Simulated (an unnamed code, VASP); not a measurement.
# Cross-check of BaNaBiWO6 between VASP and the unnamed code, part 2 of 2

Wanted: the spread between two codes on one cell, functional and k mesh. The cell is taken from a series of runs on this material, whose earlier steps may have relaxed, scaled, displaced or heated it; both programs get it as it stands.

VASP 6.6.1 and the unnamed code.

So far: The starting structure; VASP: G0W0 gap, PBE0 form with 5 % exact exchange with an exact-exchange share of 0.05.

## Step 3: unnamed code: G0W0 gap, PBE0 form with 5 % exact exchange with an exact-exchange share of 0.05

Level of this step: the unnamed code beside VASP: G0W0 on Kohn-Sham DFT, plane waves, PBE0 form with 5 % exact exchange (unnamed code).

The unnamed code runs on its PAW soft_1 files.

The same cell, functional and mesh now go to the unnamed code, which takes its cutoff from its data sets.

File input.yaml:

```yaml
crystal:
  lattice:
    - [0.0, 4.28260784, 4.28260784]
    - [4.28260784, 0.0, 4.28260784]
    - [4.28260784, 4.28260784, 0.0]
  atoms:
    - { symbol: Na, position: [0.75, 0.75, 0.75] }
    - { symbol: Ba, position: [0.25, 0.25, 0.25] }
    - { symbol: Bi, position: [0.0, 0.0, 0.0] }
    - { symbol: W, position: [0.5, 0.5, 0.5] }
    - { symbol: O, position: [0.7261785325, 0.2738214675, 0.2738214675] }
    - { symbol: O, position: [0.2738214675, 0.7261785325, 0.7261785325] }
    - { symbol: O, position: [0.7261785325, 0.7261785325, 0.2738214675] }
    - { symbol: O, position: [0.2738214675, 0.2738214675, 0.7261785325] }
    - { symbol: O, position: [0.2738214675, 0.7261785325, 0.2738214675] }
    - { symbol: O, position: [0.7261785325, 0.2738214675, 0.7261785325] }
kpoints:
  mp_grid: { grid: [2, 2, 2] }
hamiltonian:
  xc: { exchange: pbe, correlation: pbe, exx: { coeff: 0.05 } }
  pseudopotentials: { kind: paw, paw: { folder: soft_1 } }
scf:
  occupations: { method: fixed }
gw:
  n_empty_bands: 655
  ecut_chi: 150.0
  qp_bands: [v3, c3]
  qp_kpoints: band_edges
  screening: { model: contour_deformation }
```

Run with:

```console
$ dft run input.yaml --threads 2 --pin off --max-ram 92160MiB --backend cuda --events-out ev --progress --plain --runs-dir out --devices 1 --max-vram 13GiB
```

Numbers of over 12 decimals in the logs are rounded to 6 here.

The log of the run:

```text
GPUs: using 1 of 1 available (devices: 1).
Engine: dft, x86_64-unknown-linux-gnu
Pseudopotentials: kind: paw
Pseudopotential: Na, paw, valence charge 9, recommended cutoff 420 eV (normal), soft_1/Na.paw
Pseudopotential: Ba, paw, valence charge 10, recommended cutoff 420 eV (normal), soft_1/Ba.paw
Pseudopotential: Bi, paw, valence charge 15, recommended cutoff 420 eV (normal), soft_1/Bi.paw
Pseudopotential: W, paw, valence charge 14, recommended cutoff 420 eV (normal), soft_1/W.paw
Pseudopotential: O, paw, valence charge 6, recommended cutoff 420 eV (normal), soft_1/O.paw
Functional definition: unnamed
  parameter a_1 = 0.05
  exchange = (1 - a_1)*pbe_x + a_1*exact_x
  correlation = pbe_c
davidson cushion auto → on  (no smearing: the cushion is to keep the highest requested band from converging to the state above it; pin scf.eigensolver.cushion to override)
device memory: the entry about to start is reckoned to put 2.5 GiB on a device that reports 51.2 GiB free (of which the cap on the GPU budget leaves the run 13.0 GiB)
GPU FFT provider: cuFFT
GPU libraries: cuBLAS 13.8.2, cuFFT 12.4.0, cuSOLVER 12.3.4
Crystal: 10 atoms, lattice volume = 157.092 Å³
Basis set: ecut = 420 eV, 3119 PW (Γ)
Bands: 52, of which v1, the nominal top of the filled ones, is band 42 counted from 1 (41 counted from 0)
Symmetry: 24 space group operations
Space group: F-43m (ITA 216), of the structure as read, at distance tolerance 5.4e-5 Å
k-points: 3 of 8
Non-local potential: Na, projectors of the file, l = 0: 3, l = 1: 2, l = 2: 1
Non-local potential: Ba, projectors of the file, l = 0: 3, l = 1: 2, l = 2: 2, l = 3: 2
Non-local potential: Bi, projectors of the file, l = 0: 2, l = 1: 2, l = 2: 2, l = 3: 1
Non-local potential: W, projectors of the file, l = 0: 3, l = 1: 2, l = 2: 2, l = 3: 1
Non-local potential: O, projectors of the file, l = 0: 2, l = 1: 2, l = 2: 1
PAW form: soft (Blöchl's): semilocal exchange-correlation on the pseudo side does not see the compensation charge
PAW frozen core: Na, regenerated for the run's functional, and the local potential with it (the file was generated under x = pbe(κ = 0.804, μ = 0.219515), c = pbe(β = 0.066725))
PAW frozen core: Ba, regenerated for the run's functional, and the local potential with it (the file was generated under x = pbe(κ = 0.804, μ = 0.219515), c = pbe(β = 0.066725))
PAW frozen core: Bi, regenerated for the run's functional, and the local potential with it (the file was generated under x = pbe(κ = 0.804, μ = 0.219515), c = pbe(β = 0.066725))
PAW frozen core: W, regenerated for the run's functional, and the local potential with it (the file was generated under x = pbe(κ = 0.804, μ = 0.219515), c = pbe(β = 0.066725))
PAW frozen core: O, regenerated for the run's functional, and the local potential with it (the file was generated under x = pbe(κ = 0.804, μ = 0.219515), c = pbe(β = 0.066725))
PAW one-centre angular grid: Na, 110 points (default); XC on 64 Gauss nodes
PAW one-centre angular grid: Ba, 194 points (default); XC on 64 Gauss nodes
PAW one-centre angular grid: Bi, 590 points (default); XC on 64 Gauss nodes
PAW one-centre angular grid: W, 590 points (default); XC on 64 Gauss nodes
PAW one-centre angular grid: O, 110 points (default); XC on 64 Gauss nodes
Initial density: superposition of atomic densities (chi_scale 0.1, normalization cell, long waves kept (reshape's long-wave potential 0.01 eV rms))
Initial wavefunctions: pseudopotential atomic-orbital guess
GPU buffer pool allocated for 91125 grid points (all kernels)
GPU transforms: local potential and band sums: pruned to the plane-wave sphere, on 45×45×45
Functional: x = pbe(κ = 0.804, μ = 0.219515), c = pbe(β = 0.066725), warm-up for x = 0.95 pbe(κ = 0.804, μ = 0.219515) + 0.05 exact, c = pbe(β = 0.066725)
SCF iter   1: F=—  HF=-33635.282606 eV  |F-HF|=—  |Δ(HF+E_count)|=         —  Δρ=7.44e-2  dr2=1.54e1  ethr=1.00e-1  ⟨swp⟩=6.3  Hψ=499  notcnv=0
preconditioner: auto → none  [insulator: Δε(μ)=2.808 eV  Ē_g=14.269 eV  n_scr=50 (ndim 8)  ℏωp=24.1 eV  f_vac=0.000]
SCF iter   2: F=—  HF=-33634.164606 eV  |F-HF|=—  |Δ(HF+E_count)|=    1.12e0  Δρ=7.55e-2  dr2=1.77e1  ethr=1.83e-2  ⟨swp⟩=4.3  Hψ=450  notcnv=0
iter 3 solved again at ethr=1.53e-3 eV; its pass at ethr=1.83e-2 eV (dr2=1.28e0 eV) is discarded
SCF iter   3: F=—  HF=-33631.391304 eV  |F-HF|=—  |Δ(HF+E_count)|=    2.77e0  Δρ=2.46e-2  dr2=1.30e0  ethr=1.53e-3  ⟨swp⟩=4.0  Hψ=724  notcnv=0  defer=2
SCF iter   4: F=—  HF=-33631.207150 eV  |F-HF|=—  |Δ(HF+E_count)|=   1.84e-1  Δρ=7.08e-3  dr2=3.56e-2  ethr=1.53e-3  ⟨swp⟩=3.7  Hψ=369  notcnv=0  defer=1
SCF iter   5: F=—  HF=-33631.228715 eV  |F-HF|=—  |Δ(HF+E_count)|=   2.16e-2  Δρ=2.48e-3  dr2=1.05e-2  ethr=4.24e-5  ⟨swp⟩=5.3  Hψ=463  notcnv=0  defer=1
[...]
Functional: x = 0.95 pbe(κ = 0.804, μ = 0.219515) + 0.05 exact, c = pbe(β = 0.066725)
[...]
Frozen-core exchange: fock
SCF iter   1: F=—  HF=-33631.444478 eV  |F-HF|=—  |Δ(HF+E_count)|=         —  Δρ=1.46e-5  dr2=7.56e-7  ethr=3.35e-9  ⟨swp⟩=3.3  Hψ=361  notcnv=0
preconditioner: auto → none  [insulator: Δε(μ)=2.318 eV  Ē_g=15.708 eV  n_scr=50 (ndim 8)  ℏωp=25.1 eV  f_vac=0.066]
iter 2 solved again at ethr=1.97e-11 eV; its pass at ethr=8.99e-10 eV (dr2=1.65e-8 eV) is discarded
SCF iter   2: F=-33631.444478 eV  HF=-33631.444478 eV  |F-HF|=1.16e-8  |Δ(HF+E_count)|=   1.62e-7  Δρ=2.57e-6  dr2=1.42e-8  ethr=1.97e-11  ⟨swp⟩=5.3  Hψ=803  notcnv=0  defer=1
eigensolver tolerance schedule: the retry pair's looser diagonalisation over-reported the residual by 0.18 of it (diagonalisation noise at 0.19 of the residual, at the tolerance the schedule requests for it); recorded, not acted on — ethr = c·dr2/N_el stays at c = 1.0e-1
SCF 3 converged in 2 iterations: F = -33631.444478 eV  dr2 = 1.42e-8
hybrid outer 2: dexx = +4.900e-9 eV, tail = 2.92e-8 eV, Δε = 7.11e-4 eV (about 2.24e-4 eV left of the loop's levels)
device memory: the entry about to start is reckoned to put 3.7 GiB on a device that reports 49.7 GiB free (of which the cap on the GPU budget leaves the run 13.0 GiB)
NSCF: frozen V_eff on 3 k-points
Exchange-term sweep: 0 of 3 (spin, k) points
Exchange-term sweep: 1 of 3 (spin, k) points
Exchange-term sweep: 2 of 3 (spin, k) points
Exchange-term sweep: 3 of 3 (spin, k) points
G₀W₀ screening: q 1/3
[... further progress lines ...]
device memory: the entry about to start is reckoned to put 1.1 GiB on a device that reports 52.7 GiB free (of which the cap on the GPU budget leaves the run 13.0 GiB)
NSCF: frozen V_eff on 1 k-points
device memory: the entry about to start is reckoned to put 1.1 GiB on a device that reports 54.0 GiB free (of which the cap on the GPU budget leaves the run 13.0 GiB)
NSCF: frozen V_eff on 1 k-points
hybrid SCF converged: 2 outer / 8 inner (+6 warm-up), last move |dexx| = 4.90e-9 eV, tail = 2.92e-8 eV
Stability not checked: this state was not tested for a lower state beside it, because the functional holds exact exchange (a hybrid, or Hartree-Fock), whose exchange loop this test does not read (fock_operator; see scf.lower_state_search)
Free energy (F): -33631.444478 eV
Frozen-core exchange: fock
Harris-Foulkes:  -33631.444478 eV  (|F-HF|=1.16e-8)
Internal energy: -33631.444478 eV  (E = F + TS)
E sigma→0 (E₀):  -33631.444478 eV
Fermi energy:    8.158034 eV
--- Per-component energies (eV) ---
  E_band       = -647.526285
  E_kinetic    = 1945.534479
  E_local      = -6398.856405  (includes V_loc(G=0)·N_el)
  E_nonlocal   = 1067.864962
  E_hartree    = 2355.915217
  E_xc         = -1035.574843
  E_vxc        = -1037.429371  (∫ρ·V_xc dr)
  E_exx        = -57.336517  (= α·E_x^exact, valence–valence)
  E_paw        = -25690.936599  (= ΣΔE_a)
  E_vpaw       = -821.799004  (= ΣTr[D̂ρ^β])
  E_aug_tail   = 0.004890  (compensation charges beyond the density's cutoff)
  E_ewald      = -5817.437170
  E_core_change = -0.622493  (= ΣΔE_core)
  E_smearing   = -0.000000  (= −TS)
  E_closure    = -0.000000  (closes the sum)
  Σ components = -33631.444478   (vs F -33631.444478, Δ=-7.28e-12)
--- Band table (eV) ---
  k-point 0: bands = [... 38 lower, 6.4129, 7.2669, 7.2669, 7.2669, 10.9355, 10.9355, 10.9355, 12.3639, ... 1 higher]
  k-point 1: bands = [... 38 lower, 6.7552, 6.7552, 7.0118, 8.1580, 10.4763, 10.9996, 10.9996, 12.4912, ... 1 higher]
  k-point 2: bands = [... 38 lower, 6.2217, 6.5997, 6.5997, 7.2466, 10.7128, 11.6610, 11.6610, 13.2813, ... 1 higher]
  guard bands above this table: 5 of the run's 52 bands. The solve was not asked for them (output.publish_guard_bands: true or output.eigenvalues: true publishes all)
--- G₀W₀: contour deformation, 7 samples at zero and on the imaginary axis and 1 off it, 8 q-points, 655 empty bands' worth ---
  eigenvalues of the whole cell's RPA ε∞ on this k-mesh (on a slab, of 1 + 4πα/V) = 6.5271, 6.5271, 6.5271; static W/v taken at q = 0 is 0.153208
  bands read: the sum over 697 bands ends inside a degenerate multiplet in 1 slot, whose members it reads at an even weight; the widest, k=0: bands 697 to 698 (counted from 1) at 1/2 each
  gw.qp_kpoints: band_edges: 3 of 3 stored k-points solved, in 1 pass; an edge of the gap read off the rows below is read off those points alone
    ik  band        ε_KS         Σx   Σc(E_QP)       V_xc       Z   E_QP_lin       E_QP  E_QP is
     0    40      7.2669   -25.7997     4.6992   -20.8614  0.7139     7.0267     7.0279  root
     0    41      7.2669   -25.7997     4.6992   -20.8614  0.7139     7.0267     7.0279  root
     0    42      7.2669   -25.7997     4.6992   -20.8614  0.7139     7.0267     7.0279  root
     0    43     10.9355   -14.6234    -4.5033   -19.6294  0.7629    11.4423    11.4382  root
     0    44     10.9355   -14.6234    -4.5033   -19.6294  0.7629    11.4423    11.4382  root
     0    45     10.9355   -14.6234    -4.5033   -19.6294  0.7629    11.4423    11.4382  root
     1    40      6.7552   -25.0324     4.6194   -20.1218  0.7136     6.4621     6.4640  root
     1    41      7.0118   -25.4295     4.7590   -20.3967  0.7115     6.7364     6.7380  root
     1    42      8.1580   -25.6800     3.0027   -22.4862  0.7516     7.9664     7.9670  root
     1    43     10.4763   -13.0607    -4.3040   -17.7890  0.7779    10.9034    10.9008  root
     1    44     10.9996   -14.3462    -4.3525   -19.2037  0.7665    11.5087    11.5046  root
     1    45     10.9996   -14.3462    -4.3525   -19.2037  0.7665    11.5087    11.5046  root
     2    40      6.5997   -24.8565     4.7592   -19.7643  0.7102     6.2641     6.2667  root
     2    41      6.5997   -24.8565     4.7592   -19.7643  0.7102     6.2641     6.2667  root
     2    42      7.2466   -25.7294     4.6903   -20.7944  0.7140     7.0007     7.0019  root
     2    43     10.7128   -13.7009    -4.6662   -18.8306  0.7700    11.1797    11.1763  root
     2    44     11.6610   -16.6105    -4.6530   -21.9015  0.7436    12.3067    12.2990  root
     2    45     11.6610   -16.6105    -4.6530   -21.9015  0.7436    12.3067    12.2990  root
```

The job ended after 38 s (1 × NVIDIA H100 80GB HBM3 (shared by up to 6 runs) with 2 threads of AMD EPYC 7R13 (Zen 3), shared host; peak memory 1.6 GiB).

The column dr2 measures how far the density is from self-consistency, as an energy; F and HF (Harris–Foulkes) agree once it is small.

## Step 4: Side by side

Known differences besides the potentials themselves: exact exchange at q = 0 is treated differently, which shows on coarse meshes; VASP keeps PBE cores, the unnamed code makes them for the functional; fixed occupations in the unnamed code, narrow Gaussian smearing in VASP; the data sets hold 84 valence electrons in the unnamed code (on its PAW soft_1 files) and 86 in VASP; the cutoff is 420 eV in the unnamed code and 440 eV in VASP; the unnamed code integrates over frequency by contour deformation, VASP on a grid of NOMEGA points; the unnamed code's G0W0 levels solve the quasiparticle equation, VASP's are linearised. Total energies have different zeros and are not compared.

Both answers:

```
                   quantity  unnamed  VASP  difference
  G0W0 gap on the mesh (eV)    2.93  3.45       -0.52
Kohn-Sham gap under it (eV)    2.32  2.32       -0.01
```

VASP's log warns that its frequency grid doesn't suit quasiparticle energies on this mesh.

## Step 5: Summary of results

```yaml
difference_in_g0w0_gap_on_the_mesh_g0w0_gap_pbe0_form_with_5_exact_exchange_with_an_exact_exchange_share_of_0p05: -0.52 eV
```

The difference in G0W0 gap on the mesh is -0.52 eV (G0W0 gap, PBE0 form with 5 % exact exchange with an exact-exchange share of 0.05). The data sets hold unlike numbers of valence electrons (84 in the unnamed code and 86 in VASP), so part of the differences may come from the potentials. What causes the difference of the G0W0 gap, PBE0 form with 5 % exact exchange with an exact-exchange share of 0.05 pair stays open here. How closely two codes agree says nothing of how well the functional describes the real material.

## Going back to the frequency grid

The main run discussed here is from an earlier part, so its input isn't shown above.

One thing was left open. The log of VASP's G0W0 run says:

```text
 -----------------------------------------------------------------------------
|                                                                             |
|           W    W    AA    RRRRR   N    N  II  N    N   GGGG   !!!           |
|           W    W   A  A   R    R  NN   N  II  NN   N  G    G  !!!           |
|           W    W  A    A  R    R  N N  N  II  N N  N  G       !!!           |
|           W WW W  AAAAAA  RRRRR   N  N N  II  N  N N  G  GGG   !            |
|           WW  WW  A    A  R   R   N   NN  II  N   NN  G    G                |
|           W    W  A    A  R    R  N    N  II  N    N   GGGG   !!!           |
|                                                                             |
|     Automatic setting of frequency mesh for GW failed. Frequency mesh       |
|     properly not suitable for determining QP energies. Consider             |
|     increasing number of kpoints.                                           |
|                                                                             |
 -----------------------------------------------------------------------------
```

NOMEGA = 64 has to cover frequencies up to 325 eV, and near 10 eV its points are 1.58 eV apart. Its first step, 1.65 eV, is too large beside a starting gap of 2.32 eV. The warning suggests more k points, but the grid itself can be refined on the same mesh. Unless CSHIFT is set, fewer frequencies also mean a wider broadening of the response, and a wide broadening shifts the quasiparticle levels.

The cure is more frequencies, with the end of the grid's dense part (OMEGAMAX) set by hand. CSHIFT is fixed as well, or the broadening would change with every grid. After a fresh ground state and empty bands, the GW step runs with these changes:

```diff
-NBANDS = 698
+NBANDS = 700
-NOMEGA = 64
+NOMEGA = 384
+MAXMEM = 1400
+OMEGAMAX = 30
+CSHIFT = 0.2
```

MAXMEM only caps each rank's memory. NBANDS is rounded up to a multiple of the ranks. Started by `mpirun -np 28 vasp_std`, it gives these band edges in OUTCAR:

```text
 k-point   2 :       0.5000    0.0000    0.0000
  band No.  KS-energies  QP-energies   sigma(KS)   V_xc(KS)     V^pw_x(r,r')   Z            occupation Imag(sigma)
    ...
     43       3.4290       3.3140     -20.2154     -20.0617     -23.2424       0.7481       2.0000       0.0374
     44       5.7537       6.2205     -13.8709     -14.4752      -9.7348       0.7724       0.0000      -0.0462
```

One finer run alone wouldn't show convergence, so it is part of a series:

| run | NOMEGA | OMEGAMAX (eV) | CSHIFT (eV) | spacing near 10 eV (eV) | grid warning | gap (eV) |
| --- | --- | --- | --- | --- | --- | --- |
| first run | 64 | default | default | 1.58 | yes | 3.450 |
| the same again | 64 | default | default | 1.58 | yes | 3.450 |
| test | 192 | 30 | 0.4 | 0.30 | no | 2.920 |
| test | 192 | 30 | 0.2 | 0.30 | no | 2.905 |
| rerun | 384 | 30 | 0.2 | 0.15 | no | 2.907 |

Doubling the grid from 192 to 384 points moves the gap by 2 meV, and the warning is gone. Halving the broadening from 0.4 to 0.2 eV moves it by 15 meV. That leaves about 0.02 eV of doubt from the frequency integration. The first run was on 1 × NVIDIA H100 80GB HBM3 (shared with other runs) with 1 MPI rank × 3 threads of AMD EPYC 7R13 (Zen 3), shared host. The new runs used another build of VASP 6.6.1, on 28 MPI ranks of AMD EPYC (Zen 3) in a virtual machine, shared host.

The quasiparticle gap on this mesh is 2.91 eV, not 3.45 eV: the first grid put it 0.54 eV (19 %) too high. The GW correction to the starting gap is +0.58 eV in place of +1.12 eV. Any other number that rests on VASP's first quasiparticle levels is still that of the coarse grid. Convergence in the bands, the response cutoff and the k mesh is a separate matter, which this test doesn't settle.

Beside the unnamed code, whose run is unchanged:

| quantity (eV) | unnamed code | VASP, first | VASP, rerun | difference, first | difference, rerun |
| --- | --- | --- | --- | --- | --- |
| G0W0 gap | 2.93 | 3.45 | 2.91 | -0.52 | +0.03 |

The two programs' G0W0 gaps were 0.52 eV apart, and now are 0.03 eV apart. Most of the first difference came from VASP's frequency grid.

[Lines on the potential files, build, host, timing and source positions are cut from VASP's logs without a mark.]

[Logs are printed without paths, hosts, clocks, repeated set-up lines and the standing remarks that a program may print on its own settings, such as how far it seeks lower states.]

[Hosts, paths, dates, database ids (printed as entryN), source tags and the programs' standing remarks are cut or masked in the printed files.]
